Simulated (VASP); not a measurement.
Write the native input for VASP 6.6.1 that does the following.

```yaml
Task: dielectric tensor
Functional: r2SCAN
Potentials_or_basis: VASP PAW PBE potentials, release 64 (B, As)
Cutoff: 520 eV
k_mesh: 8 × 8 × 8
Occupations: gaussian, width 0.01 eV
Spin: no spin polarisation
Dipole_correction: no
Further_INCAR_settings: ALGO = Normal; EDIFF = 1e-08
```

The structure of BAs lies in POSCAR:

```
BAs
1.0
   -0.0190848227      2.3967014574      2.3967014574
    2.3967014574     -0.0190848227      2.3967014574
    2.3967014574      2.3967014574     -0.0190848227
B As
1 1
Direct
   -0.0003075408     -0.0003075408     -0.0003075408
    0.2503075408      0.2503075408      0.2503075408
```

This cell differs from its parent crystal: epitaxial 111 strain +1.0%.

The input as run:

INCAR

```
SYSTEM = BAs
PREC = Accurate ; ENCUT = 520
EDIFF = 1E-8 ; ISMEAR = 0
SIGMA = 0.01 ; LREAL = .False.
LASPH = .True. ; NELM = 60
ALGO = Normal ; ISIF = 2
LWAVE = .False. ; LCHARG = .False.
METAGGA = R2SCAN ; LMIXTAU = .True.
LCALCEPS = .True.
```

KPOINTS

```
regular mesh
0
Gamma
  8 8 8
  0 0 0
```

Potentials or basis: VASP PAW PBE potentials, release 64 (B, As).

Run with:

```bash
$ cat potpaw_PBE.64/B/POTCAR potpaw_PBE.64/As/POTCAR > POTCAR
$ mpirun -np 1 vasp_std > vasp.out
```

It gave:

- Band gap on the k mesh: 1.34 eV (least direct gap 3.30 eV)
- Electronic dielectric tensor (diagonal): 9.27
- Born charges (mean of the diagonal): B -0.34; As +0.34 e

Caveat: the cell differs from its parent crystal (epitaxial 111 strain +1.0%).

Wall time 22 min on 1 thread of Intel(R) Xeon(R) Platinum 8488C (Sapphire Rapids) (shared host), peak memory 0.29 GiB.

Refining the calculation:

There is a warning in the output of the VASP run above:

```
One or more components of EFIELD_PEAD are too large for comfort. In
all probability, you are too near to the onset of Zener tunneling.
Possible SOLUTIONS:
) Choose a smaller electric field.
) Use a less dense grid of k-points.
```

The finite field is too strong for this gap and k mesh. Near the onset of Zener tunnelling the polarised state is no longer stable, and the response needn't be linear. A weaker field also needs a tight EDIFF, as the signal shrinks with it.

The run was repeated with this line in the INCAR, and nothing else changed:

```
EFIELD_PEAD = 0.002 0.002 0.002
```

The warning no longer appears.

|  | first run | second run |
| --- | --- | --- |
| electronic dielectric constant, mean of the diagonal | 9.27 | 9.24 |

Here the values hardly move, which could only be known by checking.

Both runs used VASP 6.6.1, the later one in a build with local bug fixes. The second took 11 min on one core of an Intel Xeon 6975P-C, on a shared host.
